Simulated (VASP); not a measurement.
# Ta2O5: excitons from the Bethe-Salpeter equation, part 4 of 5

Wanted: the lowest vertical excitons of Ta2O5 and its absorption. The cell has space group Pmmm. The start is a cell from a database of measured crystal structures.

VASP 6.6.1, plane waves and PAW; the level of theory is named at each step.

So far. Step 3 (Empty bands): WAVECAR now holds 208 bands for 56 electrons. Its independent-particle dielectric tensor has xx, yy, zz = 7.3, 9.8, 6.3 on this mesh, which isn't tested for convergence in mesh or bands and lacks local fields. Step 4 (G0W0): GW takes the gap from 0.114 to 1.523 eV. Spin-orbit coupling is left out. The value holds for 208 bands, ENCUTGW = 100 eV and this mesh, and isn't shown to be converged in them.

## 5. BSE, Tamm-Dancoff

This step: BSE on G0W0 on LDA; plane waves and PAW (Ta_sv_GW, O_GW) (VASP 6.6.1).

The Bethe-Salpeter equation adds the screened attraction of electron and hole to the quasiparticle pairs; ANTIRES = 0 leaves out the coupling to antiresonant pairs.

Input file INCAR:

```
SYSTEM = Ta2O5
PREC = Accurate
ENCUT = 440
ISMEAR = 0
SIGMA = 0.01
LREAL = .FALSE.
GGA = CA
NBANDS = 208
LASPH = .TRUE.
ALGO = BSE
NBANDSO = 4
NBANDSV = 4
OMEGAMAX = 25
NEDOS = 1000
CSHIFT = 0.1
PRECFOCK = Fast
LWAVE = .FALSE.
LCHARG = .FALSE.
ENCUTGW = 100
ANTIRES = 0
```

Input file POSCAR:

```
Ta2O5
1.0
    3.6770000000      0.0000000000      0.0000000000
    0.0000000000      3.8970000000      0.0000000000
    0.0000000000      0.0000000000      6.2170000000
Ta O
2 5
Direct
    0.5000000000      0.0000000000      0.5000000000
    0.0000000000      0.0000000000      0.0000000000
    0.0000000000      0.0000000000      0.3190000000
    0.0000000000      0.0000000000      0.6810000000
    0.5000000000      0.5000000000      0.5000000000
    0.5000000000      0.0000000000      0.0000000000
    0.0000000000      0.5000000000      0.0000000000
```

Input file KPOINTS:

```
Automatic mesh
0
Gamma
6 6 4
0 0 0
```

Potentials, in the order of the species: Ta_sv_GW and O_GW (LDA family, release 64).

Launch:

```bash
mpirun -np 8 vasp_std
```

The program printed:

```text
[banner, memory and clock lines left out]
running    8 mpi-ranks, on    1 nodes
 distrk:  each k-point on    8 cores,    1 groups
 distr:  one band on    1 cores,    8 groups

 POSCAR found type information on POSCAR TaO
 POSCAR found :  2 types and       7 ions
|                                                                             |
|           W    W    AA    RRRRR   N    N  II  N    N   GGGG   !!!           |
|           W    W   A  A   R    R  NN   N  II  NN   N  G    G  !!!           |
|           W    W  A    A  R    R  N N  N  II  N N  N  G       !!!           |
|           W WW W  AAAAAA  RRRRR   N  N N  II  N  N N  G  GGG   !            |
|           WW  WW  A    A  R   R   N   NN  II  N   NN  G    G                |
|           W    W  A    A  R    R  N    N  II  N    N   GGGG   !!!           |
|                                                                             |
|     For optimal performance we recommend to set                             |
|       NCORE = 2 up to number-of-cores-per-socket                            |
|     NCORE specifies how many cores store one orbital (NPAR=cpu/NCORE).      |
|     This setting can greatly improve the performance of VASP for DFT.       |
|     The default, NCORE=1 might be grossly inefficient on modern             |
|     multi-core architectures or massively parallel machines. Do your [...]  |
|     Unfortunately you need to use the default for GW and RPA                |
|     calculations (for HF NCORE is supported but not extensively tested      |
|     yet).                                                                   |
|                                                                             |

|                                                                             |
|           W    W    AA    RRRRR   N    N  II  N    N   GGGG   !!!           |
|           W    W   A  A   R    R  NN   N  II  NN   N  G    G  !!!           |
|           W    W  A    A  R    R  N N  N  II  N N  N  G       !!!           |
|           W WW W  AAAAAA  RRRRR   N  N N  II  N  N N  G  GGG   !            |
|           WW  WW  A    A  R   R   N   NN  II  N   NN  G    G                |
|           W    W  A    A  R    R  N    N  II  N    N   GGGG   !!!           |
|                                                                             |
|     The default for ENCUTGWSOFT is different in this version of VASP.       |
|     please manually set ENCUTGWSOFT =100 in the INCAR file.                 |
|                                                                             |

 LDA part: xc-table for (Slater(with rela. corr.)+CA(PZ))
 , standard interpolation
 found WAVECAR, reading the header
 POSCAR, INCAR and KPOINTS ok, starting setup
 FFT: planning ... GRIDC
 FFT: planning ... GRID_SOFT
 FFT: planning ... GRID
 reading WAVECAR
 the WAVECAR file was read successfully
 initial charge from wavefunction
 available memory per node:     85.17 GB, setting MAXMEM to     87212

 The Fermi energy was updated, please check that it is located mid-gap
 values below the HOMO (VB) or above the LUMO (CB) will cause erroneous energies
 E-fermi :   4.8424

 the WAVEDER file was read successfully
 responsefunction array rank=     216

 min. memory requirement per mpi rank    289.4 MB, per node   2314.9 MB

 Doing            0  frequencies on each core in blocks of            0
 Found all WFULLXXXX.tmp files
 reading now WFULL0001.tmp
 reading now WFULL0002.tmp
 reading now WFULL0003.tmp
 reading now WFULL0004.tmp
 reading now WFULL0005.tmp
 reading now WFULL0006.tmp
 reading now WFULL0007.tmp
 reading now WFULL0008.tmp
 reading now WFULL0009.tmp
 reading now WFULL0010.tmp
 reading now WFULL0011.tmp
 reading now WFULL0012.tmp
 reading now WFULL0013.tmp
 reading now WFULL0014.tmp
 reading now WFULL0015.tmp
 reading now WFULL0016.tmp
 reading now WFULL0017.tmp
 reading now WFULL0018.tmp
 reading now WFULL0019.tmp
 reading now WFULL0020.tmp
 reading now WFULL0021.tmp
 reading now WFULL0022.tmp
 reading now WFULL0023.tmp
 reading now WFULL0024.tmp
 reading now WFULL0025.tmp
 reading now WFULL0026.tmp
 reading now WFULL0027.tmp
 reading now WFULL0028.tmp
 reading now WFULL0029.tmp
 reading now WFULL0030.tmp
 reading now WFULL0031.tmp
 reading now WFULL0032.tmp
 reading now WFULL0033.tmp
 reading now WFULL0034.tmp
 reading now WFULL0035.tmp
 reading now WFULL0036.tmp
 reading now WFULL0037.tmp
 reading now WFULL0038.tmp
 reading now WFULL0039.tmp
 reading now WFULL0040.tmp
 reading now WFULL0041.tmp
 reading now WFULL0042.tmp
 reading now WFULL0043.tmp
 reading now WFULL0044.tmp
 reading now WFULL0045.tmp
 reading now WFULL0046.tmp
 reading now WFULL0047.tmp
 reading now WFULL0048.tmp
 parallelization over k-points
 Using distributed matrix
 Using distributed eigensolver
 allocating two-electron 4 orbital integral table    4    4    4    4
 BSE setting up matrix
 available memory per node:     84.87 GB, setting MAXMEM to     86904
 Calculate matrix elements of the BSE Hamiltonian:
 Workload is divided into blocks of two-electron 4 orbital integrals computed in
  parallel.
 Each block/integral has dimensions  of (   4,   4,   4,   4) orbitals
 Total number of blocks/integrals:                10440
 Number of spins:                                     1
 Number of kpoints:                                 144
 Spin channel:                                        1
  Number of blocks of unoccupied bands:               1
  Number of blocks of occupied bands:                 1
 Number of rows/columns of blocks:                  144

                                                        Time (sec)
               Integrals                 Ranks       Real         CPU
  [         1 -       1152/     10440]     8         4.98        0.00
  [      1153 -       2304/     10440]     8         8.78        0.00
  [      2305 -       3456/     10440]     8        12.65        0.00
  [      3457 -       4608/     10440]     8        16.31        0.00
  [      4609 -       5760/     10440]     8        19.54        0.00
  [      5761 -       6912/     10440]     8        22.40        0.00
  [      6913 -       8064/     10440]     8        26.97        0.00
  [      8065 -       9216/     10440]     8        30.38        0.00
  [      9217 -      10368/     10440]     8        33.83        0.00
  [     10369 -      10440/     10440]     8        34.24        0.00

 BSE redistributing all elements
 BSE diagonalizing matrix PDSYEVX_ZHEEVX_DESC
 BSE calculating oscillator strength
```

The job ended after 44 s (8 MPI ranks of AMD EPYC 7R43, shared host; peak memory 3.5 GiB; 5.7 min of CPU time).

Parts of OUTCAR (step 5):

```text
   NELECT =      56.0000    total number of electrons

 E-fermi :   4.8424

[... 8 parts as in an earlier step ...]

[... 2 further parts left out ...]
```

Numbers from this step:

```
lowest excitation : 1.465 eV
```

The imaginary dielectric function has structure finer than the step of the table below, so its rows give means over 1 eV, whole bins alone (the curve runs from 0 to 25 eV). Peaks (eV: height): xx 4.4: 3.59, 4.7: 3.63, 5.9: 2.69, 6.8: 7.03; yy 2.9: 3.48, 3.4: 4.87, 3.7: 5.80, 4.2: 5.97, 4.9: 2.46, 5.6: 3.25; zz 3.5: 3.60, 4.1: 2.78, 5.1: 1.99, 6.8: 1.94, 8.1: 0.906.

From 4 filled and 4 empty bands alone, without any pair above OMEGAMAX = 25 eV, so strength is missing wherever others contribute; lines are broadened by CSHIFT, which also makes the tail under the first line. The imaginary dielectric function by photon energy; means over each step:

| photon energy (eV) | xx | yy | zz |
| --- | --- | --- | --- |
| 1 | 0.0231 | 0.228 | 0.0291 |
| 2 | 0.358 | 0.548 | 0.435 |
| 3 | 0.830 | 3.07 | 1.91 |
| 4 | 1.91 | 4.20 | 1.99 |
| 5 | 2.16 | 1.99 | 1.50 |
| 6 | 1.72 | 1.65 | 0.867 |
| 7 | 3.22 | 0.362 | 0.991 |
| 8 | 0.697 | 0.0479 | 0.602 |
| 9 | 0.0549 | 0.0191 | 0.0413 |
| 10 | 0.0235 | 0.0113 | 0.0142 |
| 11 | 0.0134 | 0.00750 | 0.00799 |
| 12 | 0.00870 | 0.00534 | 0.00522 |
| 13 | 0.00606 | 0.00396 | 0.00367 |
| 14 | 0.00445 | 0.00301 | 0.00271 |
| 15 | 0.00340 | 0.00238 | 0.00209 |
| 16 | 0.00265 | 0.00190 | 0.00164 |
| 17 | 0.00212 | 0.00155 | 0.00132 |
| 18 | 0.00173 | 0.00128 | 0.00108 |
| 19 | 0.00143 | 0.00108 | 9.0e-4 |
| 20 | 0.00120 | 9.1e-4 | 7.5e-4 |
| 21 | 0.00101 | 7.7e-4 | 6.4e-4 |
| 22 | 8.6e-4 | 6.7e-4 | 5.5e-4 |
| 23 | 7.4e-4 | 5.9e-4 | 4.9e-4 |
| 24 | 6.5e-4 | 5.0e-4 | 4.0e-4 |

Some of the lowest 40 states alone, with states under 2.5 meV apart joined, scaled to the strongest line shown. Exciton lines, with heights relative to the strongest:

```csv
position (eV),lines merged,oscillator strength
1.465,1,100
1.715,1,0.1
1.754,1,0.0
1.760,1,0.0
1.798,1,9.0
1.988,1,9.4
1.996,1,0.0
2.034,1,0.0
2.049,1,31
2.069,1,39
2.080,1,0.8
2.089,1,0.0
2.097,1,0.0
2.179,2,4.8
2.185,1,34
2.190,1,0.0
2.210,1,0.0
2.217,1,16
2.236,1,18
2.283,1,0.0
2.290,1,0.0
2.296,2,0.0
2.321,2,1.1
2.358,1,0.0
2.372,2,5.2
2.405,1,39
2.419,1,0.0
2.441,1,0.0
2.453,1,0.0
```

The lowest excitation lies at 1.465 eV, -287 meV against the direct gap of these orbitals, a distance that this coarse mesh makes far too large. Peak heights aren't converged with the mesh, least of all at the onset.

## 6. Without the electron-hole attraction

This step: BSE on G0W0 on LDA, without the electron-hole attraction; plane waves and PAW (Ta_sv_GW, O_GW) (VASP 6.6.1).

LADDER = .FALSE. removes the attraction and keeps the local fields, which shows what the attraction does.

INCAR: that of step 5 with these lines changed.

```diff
@@ -20 +20,2 @@
 ANTIRES = 0
+LADDER = .FALSE.
```

POSCAR is that of step 5.

KPOINTS is that of step 5.

Launch:

```bash
mpirun -np 8 vasp_std
```

The program printed:

```text
[banner, memory and clock lines left out]
 LDA part: xc-table for (Slater(with rela. corr.)+CA(PZ))
 , standard interpolation
 found WAVECAR, reading the header
 POSCAR, INCAR and KPOINTS ok, starting setup
 FFT: planning ... GRIDC
 FFT: planning ... GRID_SOFT
 FFT: planning ... GRID
 reading WAVECAR
 the WAVECAR file was read successfully
 initial charge from wavefunction
 available memory per node:     85.05 GB, setting MAXMEM to     87091

 Doing            0  frequencies on each core in blocks of            0
 parallelization over k-points
 Using distributed matrix
 Using distributed eigensolver
 allocating two-electron 4 orbital integral table    4    4    4    4
 BSE setting up matrix
 available memory per node:     84.94 GB, setting MAXMEM to     86980
 Calculate matrix elements of the BSE Hamiltonian:
 Workload is divided into blocks of two-electron 4 orbital integrals computed in
  parallel.
 Each block/integral has dimensions  of (   4,   4,   4,   4) orbitals
 Total number of blocks/integrals:                10440
 Number of spins:                                     1
 Number of kpoints:                                 144
 Spin channel:                                        1
  Number of blocks of unoccupied bands:               1
  Number of blocks of occupied bands:                 1
 Number of rows/columns of blocks:                  144

                                                        Time (sec)
               Integrals                 Ranks       Real         CPU
  [         1 -       1152/     10440]     8         3.08        0.00
  [      1153 -       2304/     10440]     8         5.89        0.00
  [      2305 -       3456/     10440]     8         7.83        0.00
  [      3457 -       4608/     10440]     8         9.69        0.00
  [      4609 -       5760/     10440]     8        11.80        0.00
  [      5761 -       6912/     10440]     8        14.07        0.00
  [      6913 -       8064/     10440]     8        15.84        0.00
  [      8065 -       9216/     10440]     8        17.77        0.00
  [      9217 -      10368/     10440]     8        19.70        0.00
  [     10369 -      10440/     10440]     8        19.95        0.00

[... 7 parts as in an earlier step ...]
```

Wall time 30 s (8 MPI ranks); peak memory 2.8 GiB; 3.9 min of CPU time.

OUTCAR, selected parts (step 6):

```text
   NELECT =      56.0000    total number of electrons

 E-fermi :   4.8424

[... 8 parts as in an earlier step ...]

[... 2 further parts left out ...]
```

This step gave:

```yaml
lowest_excitation: 1.752 eV
```

The imaginary dielectric function has structure finer than the step of the table below, so its rows give means over 1 eV, whole bins alone (the curve runs from 0 to 25 eV). Peaks (eV: height): xx 4.8: 3.13, 6.4: 2.20, 7.2: 5.78, 7.6: 3.99; yy 4.0: 5.45, 4.6: 6.63, 6.2: 3.19; zz 3.0: 1.58, 3.9: 5.16, 6.1: 1.65, 7.2: 1.86, 8.4: 1.41.

From 4 filled and 4 empty bands alone, without any pair above OMEGAMAX = 25 eV, so strength is missing wherever others contribute; lines are broadened by CSHIFT, which also makes the tail under the first line. Imaginary dielectric function against photon energy; means over each step:

```csv
photon energy (eV),xx,yy,zz
1,0.0136,0.0515,0.0170
2,0.146,0.429,0.142
3,0.548,1.67,0.918
4,1.00,3.79,2.48
5,2.35,2.97,1.28
6,1.45,2.18,1.30
7,2.94,0.919,1.12
8,2.38,0.118,0.946
9,0.134,0.0289,0.166
10,0.0378,0.0152,0.0223
11,0.0191,0.00960,0.0110
12,0.0116,0.00662,0.00675
13,0.00779,0.00480,0.00461
14,0.00557,0.00363,0.00335
15,0.00416,0.00282,0.00252
16,0.00320,0.00225,0.00196
17,0.00253,0.00182,0.00156
18,0.00205,0.00150,0.00127
19,0.00168,0.00125,0.00105
20,0.00140,0.00105,8.7e-4
21,0.00118,9.0e-4,7.4e-4
22,0.00101,7.7e-4,6.3e-4
23,8.6e-4,6.7e-4,5.4e-4
24,7.5e-4,5.9e-4,4.9e-4
```

The lowest excitation lies at 1.752 eV, +287 meV against the Tamm-Dancoff singlet. Peak heights aren't converged with the mesh, least of all at the onset.

## Rerun on a finer frequency grid

The run discussed here is from an earlier part, so its input isn't shown above.

Before these numbers are used, one warning in the log of the G0W0 run needs an answer:

```text
 -----------------------------------------------------------------------------
|                                                                             |
|           W    W    AA    RRRRR   N    N  II  N    N   GGGG   !!!           |
|           W    W   A  A   R    R  NN   N  II  NN   N  G    G  !!!           |
|           W    W  A    A  R    R  N N  N  II  N N  N  G       !!!           |
|           W WW W  AAAAAA  RRRRR   N  N N  II  N  N N  G  GGG   !            |
|           WW  WW  A    A  R   R   N   NN  II  N   NN  G    G                |
|           W    W  A    A  R    R  N    N  II  N    N   GGGG   !!!           |
|                                                                             |
|     Automatic setting of frequency mesh for GW failed. Frequency mesh       |
|     properly not suitable for determining QP energies. Consider             |
|     increasing number of kpoints.                                           |
|                                                                             |
 -----------------------------------------------------------------------------
```

NOMEGA = 48 has to cover frequencies up to 406 eV, and near 10 eV its points are 0.90 eV apart. Its first step, 1.05 eV, is too large beside a starting gap of 0.11 eV. The warning suggests more k points, but the grid itself can be refined on the same mesh. A coarse grid also brings a wide broadening, because the default CSHIFT goes as OMEGAMAX/NOMEGA, and that shifts the quasiparticle levels.

The cure is more frequencies, with the end of the grid's dense part (OMEGAMAX) set by hand. CSHIFT is fixed as well, or the broadening would change with every grid. After a fresh ground state and empty bands, the GW step runs with these changes:

```diff
-NOMEGA = 48
+NOMEGA = 768
+MAXMEM = 1400
+OMEGAMAX = 30
+CSHIFT = 0.2
```

MAXMEM only caps each rank's memory. One finer run alone wouldn't show convergence, so it is part of a series:

| run | NOMEGA | OMEGAMAX (eV) | CSHIFT (eV) | spacing near 10 eV (eV) | grid warning | gap (eV) | wall time |
| --- | --- | --- | --- | --- | --- | --- | --- |
| first run | 48 | default | default | 0.90 | yes | 1.523 | 77 min |
| the same again | 48 | default | default | 0.90 | yes | 1.524 | 27 min |
| test | 192 | 30 | 0.4 | 0.12 | yes | 1.227 | 29 min |
| test | 192 | 30 | 0.2 | 0.12 | yes | 1.194 | 20 min |
| test | 384 | 30 | 0.2 | 0.06 | yes | 1.188 | 25 min |
| rerun | 768 | 30 | 0.2 | 0.04 | no | 1.182 | 25 min |
| test | 768 | 30 | 0.1 | 0.04 | no | 1.164 | 29 min |

Doubling the grid from 384 to 768 points moves the gap by 7 meV, and the warning is gone. Halving the broadening from 0.4 to 0.2 eV moves it by 32 meV, and halving it again by 18 meV. So the frequency integration is now good to about 0.05 eV. Differences are taken before rounding. The first run was on 8 MPI ranks of AMD EPYC 7R43 (Zen 3), shared host. The new runs used another build of VASP 6.6.1, on 26 MPI ranks of AMD EPYC (Zen 4) in a virtual machine, shared host.

The Bethe-Salpeter steps read the quasiparticle levels and the screening, so they were run again on the new ones:

| step | lowest excitation, first (eV) | rerun (eV) | below the direct gap, first (eV) | below it, rerun (eV) | wall time |
| --- | --- | --- | --- | --- | --- |
| BSE, Tamm-Dancoff | 1.465 | 1.118 | 0.287 | 0.251 | 44 s → 13 s |
| without the electron-hole attraction | 1.752 | 1.369 | 0.000 | 0.000 | 30 s → 9.3 s |
| independent quasiparticles | 1.752 | 1.369 | 0.000 | 0.000 | 11 s → 5 s |

The quasiparticle gap on this mesh is 1.18 eV, not 1.52 eV: the first grid put it 0.34 eV (29 %) too high. The GW correction to the starting gap is +1.07 eV in place of +1.41 eV. Anything else that rests on VASP's first quasiparticle levels still carries the first grid's error. Convergence in the bands, the response cutoff and the k mesh is a separate matter, which this test doesn't settle.

(Part 4 of 5 ends here.)

[Lines on the potential files, build, host, timing and source positions are cut from VASP's logs without a mark.]

[Logs are printed without paths, hosts, clocks, repeated set-up lines and the standing remarks that a program may print on its own settings, such as how far it seeks lower states.]

[Hosts, paths, dates, database ids (printed as entryN), source tags and the programs' standing remarks are cut or masked in the printed files.]

[Pressures printed for these runs are not shown converged in the cutoff: they can be off by several GPa and have the wrong sign.]

[In band tables of VASP the shares of atoms and orbitals are scaled to a sum of 1 inside the atoms' spheres.]
